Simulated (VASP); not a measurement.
**Al: relaxation of the atoms with PBE**

The system is Al, a slab with vacuum.

```
CELL_PARAMETERS angstrom
2.85671 0.00000 0.00000
1.42836 2.47398 0.00000
0.00000 0.00000 33.65996
ATOMIC_POSITIONS crystal
Al 0.33333 0.33333 0.22282
Al 0.66667 0.66667 0.29211
Al 0.00000 0.00000 0.36141
Al 0.33333 0.33333 0.43070
Al 0.66667 0.66667 0.50000
Al 0.00000 0.00000 0.56930
Al 0.33333 0.33333 0.63859
Al 0.66667 0.66667 0.70789
Al 0.00000 0.00000 0.77718
```

The cell was built by a generator and needn't be a form met in nature.

```json
{"Program": "VASP 6.6.1", "Task": "relaxation of the atoms", "Functional": "PBE", "Potentials or basis": "VASP PAW PBE potentials, release 64 (Al)", "Cutoff": "520 eV", "k mesh": "18 × 18 × 1", "Occupations": "methfessel-paxton, width 0.2 eV", "Spin": "no spin polarisation", "Further INCAR settings": "ALGO = Fast; EDIFF = 1e-06; IBRION = 2; EDIFFG = -0.005; NSW = 40"}
```

```yaml
Energy_gained_by_relaxing: 0.2 meV/atom
Ionic_steps: 6
Largest_force_after_relaxing: 0.004 eV/Å
```

Forces on the atoms (eV/Å):
```
Al   0.000  0.000 -0.002
Al   0.000  0.000 -0.001
Al   0.000  0.000  0.000
Al   0.000  0.000  0.004
Al   0.000  0.000  0.000
Al   0.000  0.000 -0.004
Al   0.000  0.000  0.000
Al   0.000  0.000  0.001
Al   0.000  0.000  0.002
```

The path:
```
step  energy change (eV)  largest force (eV/Å)  pressure (GPa)
   1              0.0000                0.0922           -0.51
   2             -0.0011                0.0541           -0.52
   3             -0.0016                0.0153           -0.54
   4             -0.0017                0.0111           -0.54
   5             -0.0017                0.0058           -0.55
   6             -0.0017                0.0043           -0.55
```

Final structure:
```yaml
crystal:
  lattice:
    - [2.85671, 0.00000, 0.00000]
    - [1.42836, 2.47398, 0.00000]
    - [0.00000, 0.00000, 33.65996]
  atoms:
    - { symbol: Al, position: [0.33333, 0.33333, 0.22253] }
    - { symbol: Al, position: [0.66667, 0.66667, 0.29245] }
    - { symbol: Al, position: [0.00000, 0.00000, 0.36135] }
    - { symbol: Al, position: [0.33333, 0.33333, 0.43073] }
    - { symbol: Al, position: [0.66667, 0.66667, 0.50000] }
    - { symbol: Al, position: [0.00000, 0.00000, 0.56927] }
    - { symbol: Al, position: [0.33333, 0.33333, 0.63865] }
    - { symbol: Al, position: [0.66667, 0.66667, 0.70755] }
    - { symbol: Al, position: [0.00000, 0.00000, 0.77747] }
```

Levels at points of the mesh, in eV from the Fermi level:
```
           k point  band 10  band 11  band 12  band 13  band 14  band 15  band 16  band 17
(0.00, 0.00, 0.00)    -3.97    -2.51    -1.03     0.47     1.92     3.11     3.95     4.15
(0.50, 0.00, 0.00)    -3.36    -2.86    -2.38    -1.65    -1.35    -0.54    -0.46     0.70
```

Wall time 2.9 min on 8 MPI ranks on Intel(R) Xeon(R) Platinum 8259CL CPU @ 2.50GHz (Skylake/Cascade Lake), on a shared host, peak memory 0.46 GiB a rank.

Caveat: the bands computed are all filled at some k points, so no gap is given.

A closer look at the VASP input:

There is a warning in the output of the VASP run above:

```
Your highest band is occupied at some k-points! Unless you are
performing a calculation for an insulator or semiconductor, without
unoccupied bands, you have included TOO FEW BANDS!! Please increase
the parameter NBANDS in file INCAR to ensure that the highest band
is unoccupied at all k-points. It is always recommended to include
a few unoccupied bands to accelerate the convergence of
molecular-dynamics runs (even for insulators or semiconductors),
since the presence of unoccupied bands improves wavefunction
prediction and helps to suppress 'band-crossings'.
```

With 18 bands the highest one wasn't always empty. A run without an empty band can't tell whether further states should be occupied, and if they should, its results are off.

The run was repeated with this line in the INCAR, and nothing else changed:

```
NBANDS = 26
```

The warning no longer appears.

|  | first run | second run |
| --- | --- | --- |
| pressure (GPa) | -0.55 | -0.55 |

Here the values hardly move, which could only be known by checking.

Both runs used VASP 6.6.1, the later one in a build with local bug fixes. The second took 11 min on one core of an Intel Xeon 6975P-C, on a shared host.

Launch command:

```sh
cat potpaw_PBE.64/Al/POTCAR > POTCAR
mpirun -np 8 vasp_std > vasp.out
```
